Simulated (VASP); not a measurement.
# Quasiparticle energies of NaCl in VASP, part 2 of 5

How does the gap of NaCl change from the starting functional to GW? The cell is of the rock-salt type, one of the forms listed for this formula. The start is a cell from a database of measured crystal structures.

VASP 6.6.1, plane waves and PAW; the level of theory is named at each step.

So far, gap on the k-mesh (eV): step 3 (empty bands, functional PBE) 5.15.

The database entry behind the starting cell differs from later determinations by our own check (an axis about 0.4 % short against later determinations), so it need not match the best structure at ambient conditions.

**4. evGW0**

This step: evGW0 on PBE; plane waves and PAW (Cl_GW, Na_sv_GW) (VASP 6.6.1).

The lowest NBANDSGW levels in G are updated for four passes while W stays fixed, so the result depends less on the starting levels.

File INCAR:

```
SYSTEM = NaCl
PREC = Accurate
ENCUT = 400
ISMEAR = 0
SIGMA = 0.01
LREAL = .FALSE.
GGA = PE
NBANDS = 288
ALGO = EVGW0
NELMGW = 4
ENCUTGW = 200
NOMEGA = 64
PRECFOCK = Fast
NBANDSGW = 16
LWAVE = .FALSE.
LCHARG = .FALSE.
```

File POSCAR:

```
NaCl
1.0
    0.0000000000      2.8100000000      2.8100000000
    2.8100000000      0.0000000000      2.8100000000
    2.8100000000      2.8100000000      0.0000000000
Cl Na
1 1
Direct
    0.5000000000      0.5000000000      0.5000000000
    0.0000000000      0.0000000000      0.0000000000
```

File KPOINTS:

```
Automatic mesh
0
Gamma
4 4 4
0 0 0
```

The projector-augmented-wave data sets are Cl_GW and Na_sv_GW (PBE family, release 64).

The run is started by

```sh
mpirun -np 8 vasp_std
```

The program printed:

```text
[banner, memory and clock lines left out]
running    8 mpi-ranks, on    1 nodes
 distrk:  each k-point on    8 cores,    1 groups
 distr:  one band on    1 cores,    8 groups

 POSCAR found type information on POSCAR ClNa
 POSCAR found :  2 types and       2 ions
 [... a notice as in an earlier step ...]

|                                                                             |
|           W    W    AA    RRRRR   N    N  II  N    N   GGGG   !!!           |
|           W    W   A  A   R    R  NN   N  II  NN   N  G    G  !!!           |
|           W    W  A    A  R    R  N N  N  II  N N  N  G       !!!           |
|           W WW W  AAAAAA  RRRRR   N  N N  II  N  N N  G  GGG   !            |
|           WW  WW  A    A  R   R   N   NN  II  N   NN  G    G                |
|           W    W  A    A  R    R  N    N  II  N    N   GGGG   !!!           |
|                                                                             |
|     The default for ENCUTGWSOFT is different in this version of VASP.       |
|     please manually set ENCUTGWSOFT =200 in the INCAR file.                 |
|                                                                             |

 LDA part: xc-table for (Slater+PW92), standard interpolation
 found WAVECAR, reading the header
 POSCAR, INCAR and KPOINTS ok, starting setup
 FFT: planning ... GRIDC
 FFT: planning ... GRID_SOFT
 FFT: planning ... GRID
 reading WAVECAR
 the WAVECAR file was read successfully
 initial charge from wavefunction
 available memory per node:     71.29 GB, setting MAXMEM to     73001

 The Fermi energy was updated, please check that it is located mid-gap
 values below the HOMO (VB) or above the LUMO (CB) will cause erroneous energies
 E-fermi :   1.7043

 calculate exact exchange contribution
 the WAVEDER file was read successfully
energies w=
    0.000    0.000    1.242    0.000    2.481    0.000    3.714    0.000
    4.940    0.000    6.156    0.000    7.361    0.000    8.552    0.000
    9.729    0.000   10.891    0.000   12.037    0.000   13.167    0.000
   14.283    0.000   15.384    0.000   16.471    0.000   17.545    0.000
   18.608    0.000   19.661    0.000   20.705    0.000   21.743    0.000
   22.776    0.000   23.806    0.000   24.835    0.000   25.865    0.000
   26.900    0.000   27.940    0.000   28.989    0.000   30.050    0.000
   31.125    0.000   32.217    0.000   33.331    0.000   34.469    0.000
   35.636    0.000   36.836    0.000   38.074    0.000   39.355    0.000
   40.685    0.000   42.071    0.000   43.521    0.000   45.042    0.000
   46.646    0.000   48.344    0.000   50.148    0.000   52.074    0.000
   54.139    0.000   56.366    0.000   58.779    0.000   61.409    0.000
   64.292    0.000   67.474    0.000   71.009    0.000   74.968    0.000
   79.436    0.000   84.528    0.000   90.389    0.000   97.215    0.000
  105.268    0.000  114.918    0.000  126.691    0.000  141.371    0.000
  160.175    0.000  185.101    0.000  219.675    0.000  270.757    0.000
 responsefunction array rank=     296
 LDA part: xc-table for (Slater+PW92), standard interpolation

 min. memory requirement per mpi rank    203.4 MB, per node   1627.3 MB

 allocating   8 responsefunctions rank=   296
 shmem allocating  64 responsefunctions rank=   296
 response function shared by NCSHMEM nodes    1
 Doing            8  frequencies on each core in blocks of           64
NQ=   1    0.0000    0.0000    0.0000,
|.........|.........|.........|.........|.........|.........|.........|.........
 performed        360000 updates of chi_q(r,r)
[... 9 lines left out ...]
NQ=   4    0.2500    0.2500    0.0000,
|.........|.........|.........|.........|.........|.........|.........|.........
 performed       2205000 updates of chi_q(r,r)
 total number of BLAS operations       1427.31 Gflops
NQ=   5    0.5000    0.2500    0.0000,
|.........|.........|.........|.........|.........|.........|.........|.........
 performed       3044000 updates of chi_q(r,r)
 total number of BLAS operations       1965.31 Gflops
NQ=   6   -0.2500    0.2500    0.0000,
|.........|.........|.........|.........|.........|.........|.........|.........
 performed       3791000 updates of chi_q(r,r)
 total number of BLAS operations       2444.25 Gflops
NQ=   7    0.5000    0.5000    0.0000,
|.........|.........|.........|.........|.........|.........|.........|.........
 performed       4280000 updates of chi_q(r,r)
 total number of BLAS operations       2764.55 Gflops
NQ=   8   -0.2500    0.5000    0.2500,
|.........|.........|.........|.........|.........|.........|.........|.........
 performed       4916000 updates of chi_q(r,r)
 total number of BLAS operations       3164.03 Gflops
 resolving degeneracies of screened two electron integrals

 calculate QP shifts <psi_nk| G(iteration)W_0 |psi_nk>: iteration 1
 allocating   8 responsefunctions rank=   296
 shmem allocating  64 responsefunctions rank=   296
 response function shared by NCSHMEM nodes    1
 Doing            8  frequencies on each core in blocks of           64
NQ=   1    0.0000    0.0000    0.0000,
|.........|.........|.........|.........|.........|.........|.........|.........
 performed        360000 updates of chi_q(r,r)
 total number of BLAS operations        230.94 Gflops
NQ=   2    0.2500    0.0000    0.0000,
|.........|.........|.........|.........|.........|.........|.........|.........
 performed       1052000 updates of chi_q(r,r)
 total number of BLAS operations        693.47 Gflops
NQ=   3    0.5000    0.0000    0.0000,
|.........|.........|.........|.........|.........|.........|.........|.........
 performed       1578000 updates of chi_q(r,r)
 total number of BLAS operations       1004.99 Gflops
NQ=   4    0.2500    0.2500    0.0000,
|.........|.........|.........|.........|.........|.........|.........|.........
 performed       2205000 updates of chi_q(r,r)
 total number of BLAS operations       1427.31 Gflops
NQ=   5    0.5000    0.2500    0.0000,
|.........|.........|.........|.........|.........|.........|.........|.........
 performed       3044000 updates of chi_q(r,r)
 total number of BLAS operations       1965.31 Gflops
NQ=   6   -0.2500    0.2500    0.0000,
|.........|.........|.........|.........|.........|.........|.........|.........
 performed       3791000 updates of chi_q(r,r)
 total number of BLAS operations       2444.25 Gflops
NQ=   7    0.5000    0.5000    0.0000,
|.........|.........|.........|.........|.........|.........|.........|.........
 performed       4280000 updates of chi_q(r,r)
 total number of BLAS operations       2764.55 Gflops
NQ=   8   -0.2500    0.5000    0.2500,
|.........|.........|.........|.........|.........|.........|.........|.........
 performed       4916000 updates of chi_q(r,r)
 total number of BLAS operations       3164.03 Gflops
 resolving degeneracies of screened two electron integrals

 calculate QP shifts <psi_nk| G(iteration)W_0 |psi_nk>: iteration 2
 allocating   8 responsefunctions rank=   296
 shmem allocating  64 responsefunctions rank=   296
 response function shared by NCSHMEM nodes    1
 Doing            8  frequencies on each core in blocks of           64
NQ=   1    0.0000    0.0000    0.0000,
|.........|.........|.........|.........|.........|.........|.........|.........
 performed        360000 updates of chi_q(r,r)
 total number of BLAS operations        230.94 Gflops
NQ=   2    0.2500    0.0000    0.0000,
|.........|.........|.........|.........|.........|.........|.........|.........
 performed       1052000 updates of chi_q(r,r)
 total number of BLAS operations        693.47 Gflops
NQ=   3    0.5000    0.0000    0.0000,
|.........|.........|.........|.........|.........|.........|.........|.........
 performed       1578000 updates of chi_q(r,r)
 total number of BLAS operations       1004.99 Gflops
NQ=   4    0.2500    0.2500    0.0000,
|.........|.........|.........|.........|.........|.........|.........|.........
 performed       2205000 updates of chi_q(r,r)
 total number of BLAS operations       1427.31 Gflops
NQ=   5    0.5000    0.2500    0.0000,
|.........|.........|.........|.........|.........|.........|.........|.........
 performed       3044000 updates of chi_q(r,r)
 total number of BLAS operations       1965.31 Gflops
NQ=   6   -0.2500    0.2500    0.0000,
|.........|.........|.........|.........|.........|.........|.........|.........
 performed       3791000 updates of chi_q(r,r)
 total number of BLAS operations       2444.25 Gflops
NQ=   7    0.5000    0.5000    0.0000,
|.........|.........|.........|.........|.........|.........|.........|.........
 performed       4280000 updates of chi_q(r,r)
 total number of BLAS operations       2764.55 Gflops
NQ=   8   -0.2500    0.5000    0.2500,
|.........|.........|.........|.........|.........|.........|.........|.........
 performed       4916000 updates of chi_q(r,r)
 total number of BLAS operations       3164.03 Gflops
 resolving degeneracies of screened two electron integrals

 calculate QP shifts <psi_nk| G(iteration)W_0 |psi_nk>: iteration 3
 allocating   8 responsefunctions rank=   296
 shmem allocating  64 responsefunctions rank=   296
 response function shared by NCSHMEM nodes    1
 Doing            8  frequencies on each core in blocks of           64
NQ=   1    0.0000    0.0000    0.0000,
|.........|.........|.........|.........|.........|.........|.........|.........
 performed        360000 updates of chi_q(r,r)
 total number of BLAS operations        230.94 Gflops
NQ=   2    0.2500    0.0000    0.0000,
|.........|.........|.........|.........|.........|.........|.........|.........
 performed       1052000 updates of chi_q(r,r)
 total number of BLAS operations        693.47 Gflops
NQ=   3    0.5000    0.0000    0.0000,
|.........|.........|.........|.........|.........|.........|.........|.........
 performed       1578000 updates of chi_q(r,r)
 total number of BLAS operations       1004.99 Gflops
NQ=   4    0.2500    0.2500    0.0000,
|.........|.........|.........|.........|.........|.........|.........|.........
 performed       2205000 updates of chi_q(r,r)
 total number of BLAS operations       1427.31 Gflops
NQ=   5    0.5000    0.2500    0.0000,
|.........|.........|.........|.........|.........|.........|.........|.........
 performed       3044000 updates of chi_q(r,r)
 total number of BLAS operations       1965.31 Gflops
NQ=   6   -0.2500    0.2500    0.0000,
|.........|.........|.........|.........|.........|.........|.........|.........
 performed       3791000 updates of chi_q(r,r)
 total number of BLAS operations       2444.25 Gflops
NQ=   7    0.5000    0.5000    0.0000,
|.........|.........|.........|.........|.........|.........|.........|.........
 performed       4280000 updates of chi_q(r,r)
 total number of BLAS operations       2764.55 Gflops
NQ=   8   -0.2500    0.5000    0.2500,
|.........|.........|.........|.........|.........|.........|.........|.........
 performed       4916000 updates of chi_q(r,r)
 total number of BLAS operations       3164.03 Gflops
 resolving degeneracies of screened two electron integrals

 calculate QP shifts <psi_nk| G(iteration)W_0 |psi_nk>: iteration 4
 entering main loop
```

The job ended after 88 s (8 MPI ranks of Intel Xeon 6975P-C (Granite Rapids), shared host; peak memory 2.3 GiB).

OUTCAR, selected parts (step 4):

```text
The static configuration has the point symmetry O_h .

 Found      8 irreducible k-points:

   k-points           NKPTS =      8   k-points in BZ     NKDIM =     64   number of bands    NBANDS=    288

   NELECT =      16.0000    total number of electrons

 E-fermi :   1.7043

 QP shifts <psi_nk| G(iteration)W_0 |psi_nk>: iteration 1
 for sc-GW calculations column KS-energies equals QP-energies in previous step
 and V_xc(KS)=  KS-energies - (<T + V_ion + V_H > + <T+V_H+V_ion>^1  + <V_x>^1)
 k-point   1 :       0.0000    0.0000    0.0000
  band No.  KS-energies  QP-energies   sigma(KS)   V_xc(KS)     V^pw_x(r,r')   Z            occupation Imag(sigma)
    ...
      5     -13.5558     -15.1962     -17.2710     -14.9635     -24.2361       0.7109       2.0000       1.5483
      6      -0.8730      -2.9873     -17.1987     -14.5355     -18.9062       0.7939       2.0000       0.1277
      7      -0.8730      -2.9873     -17.1987     -14.5355     -18.9062       0.7939       2.0000       0.1277
      8      -0.8730      -2.9873     -17.1987     -14.5355     -18.9062       0.7939       2.0000       0.1277
      9       4.2815       5.1244      -7.1734      -8.1639      -4.0622       0.8509       0.0000      -0.1156
     10      10.1751      11.3277      -6.9308      -8.3066      -3.5114       0.8378       0.0000      -0.1471
     11      10.1751      11.3277      -6.9308      -8.3066      -3.5114       0.8378       0.0000      -0.1471
     12      10.1751      11.3277      -6.9308      -8.3066      -3.5114       0.8378       0.0000      -0.1471
    ...

 k-point   2 :       0.2500    0.0000    0.0000
  band No.  KS-energies  QP-energies   sigma(KS)   V_xc(KS)     V^pw_x(r,r')   Z            occupation Imag(sigma)
    ...
      5     -13.3884     -15.0161     -17.4867     -15.1985     -24.4146       0.7113       2.0000       1.4926
      6      -1.9850      -4.2087     -15.8870     -13.0746     -17.7109       0.7907       2.0000       0.1490
      7      -1.0117      -3.1526     -17.0461     -14.3507     -18.7746       0.7943       2.0000       0.1302
      8      -1.0117      -3.1526     -17.0461     -14.3507     -18.7746       0.7943       2.0000       0.1302
      9       5.7544       6.6552      -7.6842      -8.7546      -4.5050       0.8415       0.0000      -0.1232
     10       9.1314      10.1491      -7.1716      -8.3937      -3.7718       0.8328       0.0000      -0.1512
     11      10.4585      11.7047      -7.3962      -8.8912      -3.9292       0.8336       0.0000      -0.1530
     12      10.4585      11.7047      -7.3962      -8.8912      -3.9292       0.8336       0.0000      -0.1530
    ...

 k-point   3 :       0.5000    0.0000    0.0000
  band No.  KS-energies  QP-energies   sigma(KS)   V_xc(KS)     V^pw_x(r,r')   Z            occupation Imag(sigma)
    ...
      5     -13.2109     -14.8158     -17.7244     -15.4583     -24.6132       0.7082       2.0000       1.4360
      6      -2.8255      -5.1624     -15.2663     -12.2897     -17.2712       0.7851       2.0000       0.1762
      7      -1.1421      -3.3043     -16.9154     -14.1878     -18.6667       0.7927       2.0000       0.1329
      8      -1.1421      -3.3043     -16.9154     -14.1878     -18.6667       0.7927       2.0000       0.1329
      9       6.4052       7.2467      -6.7323      -7.7272      -3.6486       0.8459       0.0000      -0.1227
     10       9.8502      11.0592      -8.9408     -10.4323      -5.1128       0.8106       0.0000      -0.1956
     11      10.0443      11.3379      -7.6585      -9.2044      -4.2601       0.8367       0.0000      -0.1468
     12      10.0443      11.3379      -7.6585      -9.2044      -4.2601       0.8367       0.0000      -0.1468
    ...

 QP shifts <psi_nk| G(iteration)W_0 |psi_nk>: iteration 2
 k-point   1 :       0.0000    0.0000    0.0000
  band No. old QP-enery  QP-energies   sigma(KS)   T+V_ion+V_H  V^pw_x(r,r')   Z            occupation Imag(sigma)
    ...
      5     -15.1962     -15.6917     -17.3047       1.4078     -24.2361       0.7071       2.0000       1.4193
      6      -2.9873      -3.3276     -17.0775      13.6625     -18.9062       0.7956       2.0000       0.1336
      7      -2.9873      -3.3276     -17.0775      13.6625     -18.9062       0.7956       2.0000       0.1336
      8      -2.9873      -3.3276     -17.0775      13.6625     -18.9062       0.7956       2.0000       0.1336
      9       5.1244       5.2152      -7.2146      12.4454      -4.0622       0.8537       0.0000      -0.1168
     10      11.3277      11.4558      -7.0011      18.4816      -3.5114       0.8384       0.0000      -0.1512
     11      11.3277      11.4558      -7.0011      18.4816      -3.5114       0.8384       0.0000      -0.1512
     12      11.3277      11.4558      -7.0011      18.4816      -3.5114       0.8384       0.0000      -0.1512
    ...

 QP shifts <psi_nk| G(iteration)W_0 |psi_nk>: iteration 3
 k-point   1 :       0.0000    0.0000    0.0000
  band No. old QP-enery  QP-energies   sigma(KS)   T+V_ion+V_H  V^pw_x(r,r')   Z            occupation Imag(sigma)
    ...
      5     -15.6917     -15.8172     -17.2765       1.4078     -24.2361       0.7088       2.0000       1.4498
      6      -3.3276      -3.3875     -17.0652      13.6625     -18.9062       0.7978       2.0000       0.1345
      7      -3.3276      -3.3875     -17.0652      13.6625     -18.9062       0.7978       2.0000       0.1345
      8      -3.3276      -3.3875     -17.0652      13.6625     -18.9062       0.7978       2.0000       0.1345
      9       5.2152       5.2241      -7.2198      12.4454      -4.0622       0.8533       0.0000      -0.1168
     10      11.4558      11.4695      -7.0095      18.4816      -3.5114       0.8387       0.0000      -0.1517
     11      11.4558      11.4695      -7.0095      18.4816      -3.5114       0.8387       0.0000      -0.1517
     12      11.4558      11.4695      -7.0095      18.4816      -3.5114       0.8387       0.0000      -0.1517
    ...

 QP shifts <psi_nk| G(iteration)W_0 |psi_nk>: iteration 4
 k-point   1 :       0.0000    0.0000    0.0000
  band No. old QP-enery  QP-energies   sigma(KS)   T+V_ion+V_H  V^pw_x(r,r')   Z            occupation Imag(sigma)
    ...
      5     -15.8172     -15.8459     -17.2654       1.4078     -24.2361       0.7100       2.0000       1.4640
      6      -3.3875      -3.3986     -17.0638      13.6625     -18.9062       0.7981       2.0000       0.1346
      7      -3.3875      -3.3986     -17.0638      13.6625     -18.9062       0.7981       2.0000       0.1346
      8      -3.3875      -3.3986     -17.0638      13.6625     -18.9062       0.7981       2.0000       0.1346
      9       5.2241       5.2244      -7.2209      12.4454      -4.0622       0.8533       0.0000      -0.1169
     10      11.4695      11.4708      -7.0106      18.4816      -3.5114       0.8388       0.0000      -0.1518
     11      11.4695      11.4708      -7.0106      18.4816      -3.5114       0.8388       0.0000      -0.1518
     12      11.4695      11.4708      -7.0106      18.4816      -3.5114       0.8388       0.0000      -0.1518
    ...

[... 7 parts as in an earlier step ...]

[... 26 further parts left out ...]
```

Numbers from this step:

* quasiparticle gap on the mesh: 8.623 eV
* smallest direct quasiparticle gap on the mesh: 8.623 eV
* gap of the starting orbitals on the mesh: 5.155 eV

QP gap by iteration, by row:

| iteration | gap (eV) | direct gap (eV) |
| --- | --- | --- |
| 1 | 8.112 | 8.112 |
| 2 | 8.543 | 8.543 |
| 3 | 8.612 | 8.612 |
| 4 | 8.623 | 8.623 |

GW takes the gap from 5.155 to 8.623 eV. The last pass still moved it by +11 meV. The value holds for 288 bands, ENCUTGW = 200 eV and this mesh, and isn't shown to be converged in them.

**Going back to the frequency grid**

VASP gave no warning about it, but the frequency grid of the run of step 4 is coarse. The input set NOMEGA = 64 and nothing else about the grid, which reaches 271 eV with a spacing of 1.16 eV near 10 eV. Unless CSHIFT is set, fewer frequencies also mean a wider broadening of the response, and a wide broadening shifts the quasiparticle levels.

The cure is more frequencies, with the end of the grid's dense part (OMEGAMAX) set by hand. CSHIFT is fixed as well, or the broadening would change with every grid. After a fresh ground state and empty bands, the GW step runs with these changes:

```diff
-NOMEGA = 64
+NOMEGA = 384
+MAXMEM = 1400
+OMEGAMAX = 30
+CSHIFT = 0.2
```

MAXMEM only caps each rank's memory. Started by `mpirun -np 8 vasp_std`, it gives these band edges in OUTCAR:

```text
 k-point   1 :       0.0000    0.0000    0.0000
  band No. old QP-enery  QP-energies   sigma(KS)   T+V_ion+V_H  V^pw_x(r,r')   Z            occupation Imag(sigma)
    ...
      8      -3.3824      -3.3932     -17.0584      13.6625     -18.9062       0.7984       2.0000       0.0244
      9       5.1957       5.1957      -7.2497      12.4454      -4.0622       0.8573       0.0000      -0.0372
```

One finer run alone wouldn't show convergence, so it is part of a series:

| run | NOMEGA | OMEGAMAX (eV) | CSHIFT (eV) | spacing near 10 eV (eV) | gap (eV) | wall time |
| --- | --- | --- | --- | --- | --- | --- |
| first run | 64 | default | default | 1.16 | 8.623 | 88 s |
| the same again | 64 | default | default | 1.16 | 8.623 | 5.5 min |
| test | 192 | 30 | 0.4 | 0.30 | 8.602 | 7.9 min |
| test | 192 | 30 | 0.2 | 0.30 | 8.589 | 8 min |
| rerun | 384 | 30 | 0.2 | 0.15 | 8.589 | 11 min |

Doubling the grid from 192 to 384 points moves the gap by under 1 meV. Halving the broadening from 0.4 to 0.2 eV moves it by 13 meV. That leaves about 0.02 eV of doubt from the frequency integration. The first run was on 8 MPI ranks of Intel Xeon 6975P-C (Granite Rapids), shared host. The new runs used another build of VASP 6.6.1, on 8 MPI ranks of AMD EPYC (Zen 4) in a virtual machine, shared host.

The quasiparticle gap on this mesh is 8.59 eV, not 8.62 eV: the first grid put it 0.03 eV too high. The GW correction to the starting gap is +3.43 eV in place of +3.47 eV. Anything else that rests on VASP's first quasiparticle levels still carries the first grid's error. Convergence in the bands, the response cutoff and the k mesh is a separate matter, which this test doesn't settle.

(Part 2 of 5 ends here.)

[Lines on the potential files, build, host, timing and source positions are cut from VASP's logs without a mark.]

[Logs are printed without paths, hosts, clocks, repeated set-up lines and the standing remarks that a program may print on its own settings, such as how far it seeks lower states.]

[Hosts, paths, dates, database ids (printed as entryN), source tags and the programs' standing remarks are cut or masked in the printed files.]

[Pressures printed for these runs are not shown converged in the cutoff: they can be off by several GPa and have the wrong sign.]

[In band tables of VASP the shares of atoms and orbitals are scaled to a sum of 1 inside the atoms' spheres.]
